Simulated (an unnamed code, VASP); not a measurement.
# Cross-check of Te2W between VASP and the unnamed code, part 2 of 2

Wanted: the spread between two codes on one cell, functional and k mesh. Of the first pair: The structure shown is the start of the unnamed-code relaxation below; VASP solves that cell, so the two are compared at the walk's first step.

VASP 6.6.1 and the unnamed code.

So far: The structure; the unnamed code: relaxation, PBE; VASP: single point, PBE, start cell, pair 1.

## 3. VASP: single point, PBE, start cell, pair 1 (continued)

Level of this step: PBE, no spin polarisation; plane waves and PAW (W, Te) (VASP).

Numbers of over 12 decimals in the logs are rounded to 6 here.

OUTCAR, selected parts (step 3):

```text
ion  position               nearest neighbor table
   1  0.667  0.333  0.315-   2 2.77   3 2.77   2 2.77   2 2.77   3 2.77   3 2.77
   2  0.000  0.000  0.374-   1 2.77   1 2.77   1 2.77   3 3.64
   3  0.000  0.000  0.256-   1 2.77   1 2.77   1 2.77   2 3.64

  LATTYP: Found a hexagonal cell.
 ALAT       =     3.6198460000
 C/A-ratio  =     8.5859550379

 Subroutine GETGRP returns: Found 12 space group operations
 (whereof  6 operations were pure point group operations)

The static configuration has the point symmetry C_3v.
 The point group associated with its full space group is D_3h.

 Found     12 irreducible k-points:

   k-points           NKPTS =     12   k-points in BZ     NKDIM =     12   number of bands    NBANDS=     15

   dimension x,y,z NGX =    28 NGY =   28 NGZ =  240
   dimension x,y,z NGXF=    56 NGYF=   56 NGZF=  480

   ENCUT  =  520.0 eV  38.22 Ry    6.18 a.u.   6.73  6.73 57.79*2*pi/ulx,y,z

   NELECT =      18.0000    total number of electrons

 k-points in reciprocal lattice and weights: Automatic mesh
   0.00000000  0.00000000  0.00000000       0.012
   0.11111111  0.00000000  0.00000000       0.074
   0.22222222  0.00000000  0.00000000       0.074
   0.33333333  0.00000000  0.00000000       0.074
   0.44444444  0.00000000  0.00000000       0.074
   0.11111111  0.11111111  0.00000000       0.074
   0.22222222  0.11111111  0.00000000       0.148
   0.33333333  0.11111111  0.00000000       0.148
   0.44444444  0.11111111  0.00000000       0.074
   0.22222222  0.22222222  0.00000000       0.074
   0.33333333  0.22222222  0.00000000       0.148
   0.33333333  0.33333333  0.00000000       0.025

 dipolmoment           0.000000      0.000000      0.000002 electrons x Angstroem

 average (electrostatic) potential at core
       1 -47.9622       2 -96.4222       3 -96.4222

 E-fermi :  -1.7206

 k-point     1 :       0.0000    0.0000    0.0000
  band No.  band energies     occupation
    ...
      5      -3.9997      2.00000
      6      -3.9997      2.00000
      7      -3.1384      2.00000
      8      -3.1384      2.00000
      9      -2.5953      2.00000
     10       0.6627      0.00000
     11       0.6627      0.00000
     12       0.9005      0.00000
     13       0.9005      0.00000
     14       1.6729      0.00000
    ...

 k-point     2 :       0.1111    0.0000    0.0000
  band No.  band energies     occupation
    ...
      5      -4.2804      2.00000
      6      -3.8688      2.00000
      7      -3.3688      2.00000
      8      -3.1142      2.00000
      9      -2.6359      2.00000
     10       0.1360      0.00000
     11       0.1757      0.00000
     12       0.5973      0.00000
     13       0.8504      0.00000
     14       2.0367      0.00000
    ...

 k-point     3 :       0.2222    0.0000    0.0000
  band No.  band energies     occupation
    ...
      5      -4.9414      2.00000
      6      -3.8538      2.00000
      7      -3.5229      2.00000
      8      -3.4205      2.00000
      9      -2.8980      2.00000
     10      -0.5689      0.00000
     11      -0.0097      0.00000
     12       0.0102      0.00000
     13       1.1928      0.00000
     14       2.5050      0.00000
    ...

  Total       -1.9767745     -1.9767751     -1.7527851      0.0000000      0.0000000      0.0000000
  in kB       -8.9800373     -8.9800396     -7.9625042      0.0000000      0.0000000      0.0000000
  external PRESSURE =      -8.6408604 kB  Pullay stress =       0.0000000 kB

  energy-cutoff  :      520.00
  volume of cell :      352.69
      direct lattice vectors                 reciprocal lattice vectors
     3.619846000  0.000000000  0.000000000     0.276254846  0.159495789  0.000000000
    -1.809923000  3.134879000  0.000000000     0.000000000  0.318991578  0.000000000
     0.000000000  0.000000000 31.079835000     0.000000000  0.000000000  0.032175203

 POSITION                                       TOTAL-FORCE (eV/Angst)
 -----------------------------------------------------------------------------------
      1.80992      1.04496      9.78999         0.000000      0.000000     -0.000000
      0.00000      0.00000     11.60995        -0.000000      0.000000     -0.478362
      0.00000      0.00000      7.97003        -0.000000     -0.000000      0.478362
 -----------------------------------------------------------------------------------
    total drift:                                0.000000     -0.000000      0.000033

  FREE ENERGIE OF THE ION-ELECTRON SYSTEM (eV)
  ---------------------------------------------------
  free  energy   TOTEN  =       -19.4397636432 eV

  energy  without entropy=      -19.4397590039  energy(sigma->0) =      -19.43976132

 vacuum level on the upper side and lower side of the slab         2.525         2.525

 total charge
# of ion       s       p       d       tot
------------------------------------------
    1        0.496   0.478   4.047   5.021
    2        1.380   1.971   0.058   3.409
    3        1.380   1.971   0.058   3.409
--------------------------------------------------
tot          3.255   4.421   4.163  11.839

[... 3 further parts left out ...]
```

This run has no spin polarisation, so a moment on W, if there is one, isn't seen. The gap is read on the k-mesh alone, so it is an upper bound where the band edges lie off the mesh. The data set W keeps the semicore shell frozen, which is cheaper and a little less accurate.

## 4. Differences

Known differences besides the potentials themselves: the unnamed code cuts the interaction across the vacuum, VASP repeats the sheet with a dipole correction (LDIPOL); the data sets hold 46 valence electrons in the unnamed code (on its default PAW (the set named soft_2) files) and 18 in VASP; the cutoff is 420 eV in the unnamed code and 520 eV in VASP. Total energies have different zeros and are not compared.

Forces (eV/Å; atoms numbered as in POSCAR):

```csv
atom,"unnamed code x, y, z","VASP x, y, z"
W1,"0.000, 0.000, 0.000","0.000, 0.000, 0.000"
Te2,"0.000, 0.000, -0.406","0.000, 0.000, -0.478"
Te3,"0.000, 0.000, 0.406","0.000, 0.000, 0.478"
```

The forces differ by 34 meV/Å r.m.s., which is 15.2 % of the r.m.s. force of 0.226 eV/Å (both taken over all components). Where the cell holds vacuum, a pressure given here is an average over it and none of the material.

## 5. Further runs

Further runs change the set-up of one program: the unnamed code's method, potentials or start, or VASP's data sets, cutoff or form of LDA. The table gives that difference for each run.

```csv
run,r.m.s. force difference (meV/Å)
as above,34
VASP with the data sets W and Te_sv_GW,35
```

## 6. The unnamed code: relaxation, PBE

This run makes the geometry at which the two programs are then compared.

The structure compared here is the end of the unnamed-code relaxation.

This is the run of step 2 again, met here at its other cell.

## 7. VASP: single point, PBE, relaxed cell, pair 2

The same cell, functional, mesh and smearing now go to VASP, with its own data sets.

INCAR reads:

```
SYSTEM = Te2W
PREC = Accurate
ENCUT = 520
EDIFF = 1E-06
NELM = 120
ISMEAR = -1
SIGMA = 0.05
LREAL = .FALSE.
ALGO = Normal
GGA = PE
NBANDS = 15
LASPH = .TRUE.
LORBIT = 11
LWAVE = .FALSE.
LCHARG = .FALSE.
ISIF = 2
LDIPOL = .TRUE.
IDIPOL = 3
DIPOL = 0.5 0.5 0.315
LVHAR = .TRUE.
GGA_COMPAT = .FALSE.
EFERMI = MIDGAP
NELMDL = -8
KPAR = 2
```

POSCAR reads:

```
Te2W
1.0
    3.5583152759      0.0000000028      0.0000000000
   -1.7791576404      3.0815914222      0.0000000000
    0.0000000000      0.0000000000     31.0798351164
W Te
1 2
Direct
    0.6666666667      0.3333333333      0.3149948178
    0.0000000000      0.0000000000      0.3733431883
    0.0000000000      0.0000000000      0.2566464473
```

KPOINTS reads:

```
Automatic mesh
0
Gamma
9 9 1
0 0 0
```

PAW data sets: W and Te (PBE family, release 64).

Run with:

```
$ mpirun -np 2 vasp_std
```

The program printed:

```text
[... set-up lines as in an earlier step ...]
 entering main loop
       N       E                     dE             d eps       ncg     rms          rms(c)
DAV:   1     0.117030854545E+03    0.11703E+03   -0.51611E+03   360   0.817E+02
DAV:   2    -0.650130937890E+01   -0.12353E+03   -0.11564E+03   625   0.135E+02
DAV:   3    -0.198429366380E+02   -0.13342E+02   -0.13183E+02   500   0.556E+01
DAV:   4    -0.202349222499E+02   -0.39199E+00   -0.39090E+00   521   0.121E+01
[...]
DAV:  24    -0.194814286445E+02   -0.43922E-05   -0.15082E-07   299   0.165E-03    0.807E-04
DAV:  25    -0.194814299367E+02   -0.12922E-05   -0.31294E-08   327   0.880E-04    0.110E-03
DAV:  26    -0.194814304197E+02   -0.48294E-06   -0.70346E-09   327   0.358E-04
   1 F= -.19481430E+02 E0= -.19481430E+02  d E =-.158682E-05
```

OUTCAR, selected parts (step 7):

```text
  Total       -0.2289827     -0.2289827     -0.2521346      0.0000000      0.0000000      0.0000000
  in kB       -1.0765026     -1.0765026     -1.1853453      0.0000000      0.0000000      0.0000000
  external PRESSURE =      -1.1127835 kB  Pullay stress =       0.0000000 kB

 POSITION                                       TOTAL-FORCE (eV/Angst)
 -----------------------------------------------------------------------------------
      1.77916      1.02720      9.78999         0.000000      0.000000      0.000000
      0.00000      0.00000     11.60344         0.000000     -0.000000     -0.066561
      0.00000      0.00000      7.97653        -0.000000      0.000000      0.066561
 -----------------------------------------------------------------------------------
    total drift:                                0.000000     -0.000000      0.000025

  FREE ENERGIE OF THE ION-ELECTRON SYSTEM (eV)
  ---------------------------------------------------
  free  energy   TOTEN  =       -19.4814304197 eV

  energy  without entropy=      -19.4814288328  energy(sigma->0) =      -19.48142963

[... 1 part as in an earlier step ...]

[... 2 further parts left out ...]
[key lines of the parts left out:]
E-fermi :  -1.5608
```

## 8. Side by side

What differs besides the data sets and the points named for the pairs above, as far as they apply: the data sets hold 46 valence electrons in the unnamed code (on its default PAW (the set named soft_2) files) and 18 in VASP. Total energies have different zeros and are not compared.

Both answers:

```csv
quantity,unnamed code,VASP,difference
gap on the k mesh (eV),1.061,1.052,+0.009
```

Forces (eV/Å; atoms numbered as in POSCAR):

```csv
atom,"unnamed code x, y, z","VASP x, y, z"
W1,"0.000, 0.000, 0.000","0.000, 0.000, 0.000"
Te2,"0.000, 0.000, 0.005","0.000, 0.000, -0.067"
Te3,"0.000, 0.000, -0.005","0.000, 0.000, 0.067"
```

The forces differ by 34 meV/Å r.m.s., where the r.m.s. force is 0.002 eV/Å in the unnamed code and 0.031 eV/Å in VASP: the atoms lie near their places of rest in the unnamed code, so a percentage would say little (all taken over all components). A gap on the mesh is an upper bound, since the band edges may lie between its points; neither run holds spin-orbit coupling, which can move the band edges of a compound of W. Where the cell holds vacuum, a pressure given here is an average over it and none of the material.

## 9. Outcome

* r.m.s. force difference (single point, PBE, start cell, pair 1): 15 % of the r.m.s. force
* r.m.s. force difference (single point, PBE, relaxed cell, pair 2): 34 meV/Å

In words: The r.m.s. force difference is 15 % of the r.m.s. force (single point, PBE, start cell, pair 1), beyond the 3 % picked in this series as the mark of a large difference. The data sets hold unlike numbers of valence electrons (46 in the unnamed code and 18 in VASP), so part of the differences may come from the potentials. For single point, PBE, start cell, pair 1, no further run moves any of the tabulated differences by more than a quarter of its size. What causes the difference of the single point, PBE, relaxed cell, pair 2 pair stays open here. 1 further pair of this series is not shown here. Such differences can come from data sets, numerical settings and the points named under the comparisons, not from the functional's error against experiment.

[Lines on the potential files, build, host, timing and source positions are cut from VASP's logs without a mark.]

[Logs are printed without paths, hosts, clocks, repeated set-up lines and the standing remarks that a program may print on its own settings, such as how far it seeks lower states.]

[Hosts, paths, dates, database ids (printed as entryN), source tags and the programs' standing remarks are cut or masked in the printed files.]

[VASP runs that did not converge can be left out without a line of their own.]
